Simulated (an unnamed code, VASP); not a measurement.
# TiTe2: VASP beside the unnamed code, part 3 of 3

One calculation is typed for both programs; each brings its own data sets. How far apart do they land? The cell is taken from a series of runs on this material, whose earlier steps may have relaxed, scaled, displaced or heated it; both programs get it as it stands.

VASP 6.6.1 and the unnamed code.

So far: Starting point; the unnamed code: zone-centre phonons, PBE, pair 1; VASP: zone-centre phonons, PBE, pair 1; Comparison.

### Step 5. VASP: zone-centre phonons, PBE, pair 2

Level of this step: PBE, no spin polarisation; plane waves and PAW (Ti_sv, Te) (VASP).

Second derivatives magnify differences that forces hide, and they need a tight electronic threshold.

INCAR

```
SYSTEM = TiTe2
PREC = Accurate
ENCUT = 500
EDIFF = 1E-08
NELM = 120
ISMEAR = 1
SIGMA = 0.2
LREAL = .FALSE.
ALGO = Normal
GGA = PE
NBANDS = 18
LASPH = .TRUE.
LORBIT = 11
LWAVE = .FALSE.
LCHARG = .FALSE.
ISIF = 2
LDIPOL = .TRUE.
IDIPOL = 3
DIPOL = 0.5 0.5 0.329
LVHAR = .TRUE.
IBRION = 8
GGA_COMPAT = .FALSE.
NELMDL = -8
KPAR = 2
```

POSCAR

```
TiTe2
1.0
    3.7539879042      0.0000000000      0.0000000000
   -1.8769939521      3.1860279128      0.0000000000
    0.0000000000      0.0000000000     30.4240000000
Ti Te
1 2
Direct
    0.0000000000      0.0000000000      0.3286878780
    0.3350486068      0.6700972136      0.3865000539
    0.6649513932      0.3299027864      0.2708757021
```

KPOINTS

```
Automatic mesh
0
Gamma
12 12 1
0 0 0
```

PAW data sets: Ti_sv and Te (PBE family, release 64).

Command:

```console
mpirun -np 2 vasp_std
```

Numbers of over 12 decimals in the logs are rounded to 6 here.

The program printed:

```text
[... set-up lines as in an earlier step ...]
 entering main loop
       N       E                     dE             d eps       ncg     rms          rms(c)
DAV:   1     0.149340969026E+03    0.14934E+03   -0.99801E+03  1900   0.939E+02
DAV:   2     0.151779489139E+01   -0.14782E+03   -0.14506E+03  2038   0.222E+02
DAV:   3    -0.172144504239E+02   -0.18732E+02   -0.18645E+02  2834   0.710E+01
DAV:   4    -0.183232280514E+02   -0.11088E+01   -0.11045E+01  2110   0.172E+01
[...]
DAV:  31    -0.161802287472E+02   -0.13412E-07    0.56691E-10  1066   0.692E-05    0.598E-05
DAV:  32    -0.161802287593E+02   -0.12108E-07    0.55119E-10  1084   0.533E-05    0.164E-05
DAV:  33    -0.161802287616E+02   -0.22583E-08    0.66077E-10   974   0.284E-05
   1 F= -.16180229E+02 E0= -.16181598E+02  d E =0.410705E-02
 Linear response reoptimize wavefunctions to high precision
DAV:   1    -0.161802287634E+02   -0.18554E-08    0.65638E-10  1130   0.183E-05
DAV:   2    -0.161802287635E+02   -0.80036E-10    0.66977E-10   998   0.798E-06
 Linear response DOF=           6
 Linear response progress:
[...]
RMM:  13    -0.406438834343E-01    0.20076E-07    0.85988E-08  4150   0.202E-04    0.122E-05
RMM:  14    -0.406438883883E-01   -0.49540E-08   -0.17119E-07  4232   0.123E-04    0.468E-06
RMM:  15    -0.406438955054E-01   -0.71171E-08   -0.66846E-08  4171   0.799E-05    0.255E-06
 first order change of Fermi-energy  -0.88115E-02
 force on displaced ion       2 direction 2 :   0.000  -2.964  -0.147
 Linear response progress:
  Degree of freedom:   6/  6
       N       E                     dE             d eps       ncg     rms          rms(c)
RMM:   1    -0.110419164712E+00   -0.11042E+00   -0.78484E-02  3289   0.227E+00
RMM:   2    -0.812861345369E-01    0.29133E-01   -0.25445E-02  3230   0.580E-01    0.280E-01
RMM:   3    -0.764060191857E-01    0.48801E-02   -0.17605E-02  3203   0.482E-01    0.170E-01
RMM:   4    -0.747648868177E-01    0.16411E-02   -0.20865E-03  3018   0.287E-01    0.820E-02
[...]
RMM:  28    -0.751030884347E-01   -0.12609E-07   -0.14898E-07  2820   0.319E-05    0.894E-07
RMM:  29    -0.751031030153E-01   -0.14581E-07   -0.19913E-07  2836   0.319E-05    0.330E-07
RMM:  30    -0.751031073876E-01   -0.43723E-08   -0.98756E-08  2356   0.315E-05    0.372E-07
 first order change of Fermi-energy   0.41583E+00
 force on displaced ion       2 direction 3 :   0.000  -0.158  -2.831
 Linear response finished
```

Parts of OUTCAR (step 5):

```text
  Total        0.1694940      0.6803972      0.0199865      0.0000000      0.0007702      0.0000000
  in kB        0.7462874      2.9958103      0.0880014      0.0000000      0.0033913      0.0000000
  external PRESSURE =       1.2766997 kB  Pullay stress =       0.0000000 kB

 POSITION                                       TOTAL-FORCE (eV/Angst)
 -----------------------------------------------------------------------------------
      0.00000      0.00000     10.00000         0.000000     -0.000000      0.000000
      0.00000      2.13495     11.75888         0.000000      0.000266      0.009138
      1.87699      1.05108      8.24112         0.000000     -0.000266     -0.009138
 -----------------------------------------------------------------------------------
    total drift:                               -0.000000      0.000000     -0.000018

[... 1 part as in an earlier step ...]

[... 1 further part left out ...]
```

### Step 6. The unnamed code: zone-centre phonons, PBE, pair 2

The same cell, functional, mesh and smearing now go to the unnamed code, which takes its cutoff from its data sets.

The cell is taken from a series of runs on this material, whose earlier steps may have relaxed, scaled, displaced or heated it; both programs get it as it stands.

input.yaml

```yaml
crystal:
  lattice:
    - [3.7539879042, 0.0, 0.0]
    - [-1.8769939521, 3.1860279128, 0.0]
    - [0.0, 0.0, 30.424]
  atoms:
    - { symbol: Ti, position: [0.0, 0.0, 0.328687878] }
    - { symbol: Te, position: [0.3350486068, 0.6700972136, 0.3865000539] }
    - { symbol: Te, position: [0.6649513932, 0.3299027864, 0.2708757021] }
  periodic: [true, true, false]
kpoints:
  mp_grid: { grid: [12, 12, 1] }
hamiltonian:
  xc: pbe
  pseudopotentials: { kind: paw, paw: { folder: soft_1 } }
scf:
  occupations: { method: methfessel_paxton, width: 0.2 }
output:
  eigenvalues: true
phonons:
  method: dfpt
```

Command:

```console
dft run input.yaml --threads 8 --pin off --max-ram 16384MiB --backend cpu --events-out ev --progress --plain --runs-dir out
```

The program printed:

```text
[...]
Crystal: 3 atoms, lattice volume = 363.880 Å³
Basis set: ecut = 420 eV, 7145 PW (Γ), exchange–correlation on 54×54×432 points (8 copies of the dense FFT grid, shifted against one another)
Bands: 27, of which v1, the nominal top of the filled ones, is band 22 counted from 1 (21 counted from 0)
Symmetry: 4 space group operations
[...]
k-point 2: bands = [... 18 lower, -6.2376, -5.9316, -5.6899, -5.0046, -4.4169, -3.5547, -3.3280, -2.4276, ... 1 higher]
  k-point 42: bands = [... 18 lower, -7.4969, -7.1491, -7.0796, -6.4647, -3.8559, -3.6814, -3.3873, -2.7957, ... 1 higher]
[...]
ASR residual: 2.937e-5 → 0.000e0 eV/Å²; symmetrization residual: 2.064e-5 eV/Å²
[...]
ASR residual per site (eV/Å²): 2.94e-5 2.21e-5 1.68e-5
  Γ frequencies (cm⁻¹): 0.00 0.00 0.00 91.87 92.06 135.27 160.59 165.91 267.70
[...]
[key lines of the parts left out:]
SCF converged after 12 iterations
Free energy (F): -16461.843851 eV
Fermi energy:    -4.791343 eV
```

The job ended after 25 s (8 threads of AMD EPYC 9B45 (Zen 5), shared host; peak memory 2 GiB).

### Step 7. Differences

What differs besides the data sets and the points named for the pairs above, as far as they apply: the data sets hold 44 valence electrons in the unnamed code (on its PAW soft_1 files) and 24 in VASP. Total energies have different zeros and are not compared.

Both answers:

```tsv
quantity	unnamed code	VASP	difference
frequency 9 of the sorted lists (cm⁻¹)	267.7	398.0	-130.3
```

That frequency is where the two lists differ most. Here are all the zone-centre modes by rising frequency (cm⁻¹; imaginary ones negative). Three are rigid translations and should lie at zero:

```tsv
program	modes
unnamed code	0.0, 0.0, 0.0, 91.9, 92.1, 135.3, 160.6, 165.9, 267.7
VASP	-102.0, -0.2, -0.1, 92.0, 92.0, 135.3, 162.3, 166.8, 398.0
```

Not compared: the zone-centre modes one by one (VASP has an acoustic mode far from zero). Where the cell holds vacuum, a pressure given here is an average over it and none of the material.

### Step 8. Results

| Quantity | Value |
| --- | --- |
| difference in frequency 9 of the sorted lists (zone-centre phonons, PBE, pair 1) | -130 cm⁻¹ |
| difference in frequency 9 of the sorted lists (zone-centre phonons, PBE, pair 2) | -130 cm⁻¹ |

**Reading.** The difference in frequency 9 of the sorted lists is -130 cm⁻¹ (zone-centre phonons, PBE, pair 1). The data sets hold unlike numbers of valence electrons (44 in the unnamed code and 24 in VASP), so part of the differences may come from the potentials. What causes the difference of the zone-centre phonons, PBE, pair 1 pair stays open here. What causes the difference of the zone-centre phonons, PBE, pair 2 pair stays open here. Such differences can come from data sets, numerical settings and the points named under the comparisons, not from the functional's error against experiment.

### Going back: the dipole correction in a response run

Step 3, named below, is in an earlier part.

The input of VASP's phonon run in step 5 combines linear response (IBRION = 8) with the dipole correction (LDIPOL). VASP doesn't warn of that, but in this version the combination can spoil the modes that move atoms along the normal. The modes show it: a free slab can be moved in any direction at no cost, so three of them must be zero, yet only two lie within 10 cm⁻¹ of zero.

The rerun leaves the dipole correction out. Changes to INCAR:

```diff
-LDIPOL = .TRUE.
-IDIPOL = 3
-DIPOL = 0.5 0.5 0.329
-LVHAR = .TRUE.
-KPAR = 2
+KPAR = 16
```

KPAR shares the k points among the ranks. The runs side by side:

| run | LDIPOL |
| --- | --- |
| first run | on |
| rerun | off |
| finite displacements | on |

The modes in cm⁻¹, with imaginary ones negative and each column sorted, so that a row need not be the same vibration throughout:

| no. | first run | rerun | finite displacements | unnamed code, unchanged |
| --- | --- | --- | --- | --- |
| 1 | -102.0 | -0.1 | 0.0 | 0.0 |
| 2 | -0.2 | -0.1 | 0.0 | 0.0 |
| 3 | -0.1 | 0.0 | 0.0 | 0.0 |
| 4 | 92.0 | 92.0 | 91.9 | 91.9 |
| 5 | 92.0 | 92.0 | 92.1 | 92.1 |
| 6 | 135.3 | 135.3 | 135.2 | 135.3 |
| 7 | 162.3 | 161.8 | 161.1 | 160.6 |
| 8 | 166.8 | 166.6 | 166.3 | 165.9 |
| 9 | 398.0 | 268.0 | 267.8 | 267.7 |

Finite displacements (IBRION = 6) are an independent check, and do work with the dipole correction. Row by row, the rerun and that check differ by at most 0.7 cm⁻¹. The first run was on 2 MPI ranks of Intel Xeon Platinum 8375C at 2.90GHz (Ice Lake), shared host. The new runs used another build of VASP 6.6.1, on 16 MPI ranks of AMD EPYC (Zen 3) in a virtual machine, shared host.

Other runs of this study shared this setting, and were rerun too (modes are numbered from the lowest):

| run | quantity | first | rerun |
| --- | --- | --- | --- |
| PBE phonon run, first cell vector 3.679 Å (step 3) | mode 1 (cm⁻¹) | -102.0 | -0.3 |
|  | mode 9 (cm⁻¹) | 398.0 | 268.0 |

Row by row, the first run and the rerun differ most at no. 1 (-102.0 against -0.1 cm⁻¹) and no. 9 (398.0 against 268.0 cm⁻¹). Row by row, the rerun and the unnamed code differ by at most 1.3 cm⁻¹. These values supersede the first ones. Other numbers and conclusions above still rest on the first settings, and may be off too.

[Lines on the potential files, build, host, timing and source positions are cut from VASP's logs without a mark.]

[Logs are printed without paths, hosts, clocks, repeated set-up lines and the standing remarks that a program may print on its own settings, such as how far it seeks lower states.]

[Hosts, paths, dates, database ids (printed as entryN), source tags and the programs' standing remarks are cut or masked in the printed files.]

[VASP runs that did not converge can be left out without a line of their own.]
